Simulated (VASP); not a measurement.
Ce:

```xyz
1
Lattice="0.0000 2.3775 2.3775 2.3775 0.0000 2.3775 2.3775 2.3775 0.0000" Properties=species:S:1:pos:R:3 pbc="T T T"
Ce    0.0000    0.0000    0.0000
```

Base run:

```yaml
Program: VASP 6.6.1
Functional: PBE
Potentials_or_basis: VASP PAW PBE potentials, release 64 (Ce)
Cutoff: 500 eV
k_mesh: 11 × 11 × 11
Occupations: gaussian, width 1 eV
Spin: no spin polarisation
```

Its results: band gap on the k mesh zero (band 6 reaches 9.85 eV, above the bottom of band 7 at 9.30 eV); pressure 5.9 GPa.

Question: The run is repeated on the same cell with these changes: occupations from gaussian, width 1 eV to methfessel-paxton, width 0.1 eV. What comes out?

Answer: Band gap on the k mesh zero (band 6 reaches 9.43 eV, above the bottom of band 7 at 9.10 eV); pressure -0.8 GPa.

Caveats: spin-orbit coupling is left out, which moves the levels of the heavy elements.

Of two timed runs behind this (PBE single point), the shorter needed 24 s of wall time and the longer 41 s, on one MPI rank of Intel Xeon Platinum 8375C (Ice Lake). Launch command: `mpirun -np 1 vasp_std > vasp.out`. The hosts were shared, so the times are rough.

Refining the calculation:

The output of one of the VASP runs behind these results (Ce, PBE, 11×11×11 mesh) holds a warning:

```
Your highest band is occupied at some k-points! Unless you are
performing a calculation for an insulator or semiconductor, without
unoccupied bands, you have included TOO FEW BANDS!! Please increase
the parameter NBANDS in file INCAR to ensure that the highest band
is unoccupied at all k-points. It is always recommended to include
a few unoccupied bands to accelerate the convergence of
molecular-dynamics runs (even for insulators or semiconductors),
since the presence of unoccupied bands improves wavefunction
prediction and helps to suppress 'band-crossings'.
```

With 12 bands the highest one wasn't always empty. A run without an empty band can't tell whether further states should be occupied, and if they should, its results are off.

The run was repeated with this line in the INCAR, and nothing else changed:

```
NBANDS = 18
```

The warning no longer appears.

|  | first run | second run |
| --- | --- | --- |
| energy per atom, σ → 0 (eV) | -5.9507 | -5.9441 |
| pressure (GPa) | 5.94 | 6.24 |

With the change the energy per atom rises by 0.0066 eV and the pressure rises by 0.30 GPa. As far as this setting goes, the second run's values are the better ones. The other settings and the input cell are as before, and weren't tested.

Both runs used VASP 6.6.1, the later one in a build with local bug fixes that don't change this comparison. The second took 17 s on one core of an Intel Xeon Platinum 8259CL, on a shared host.
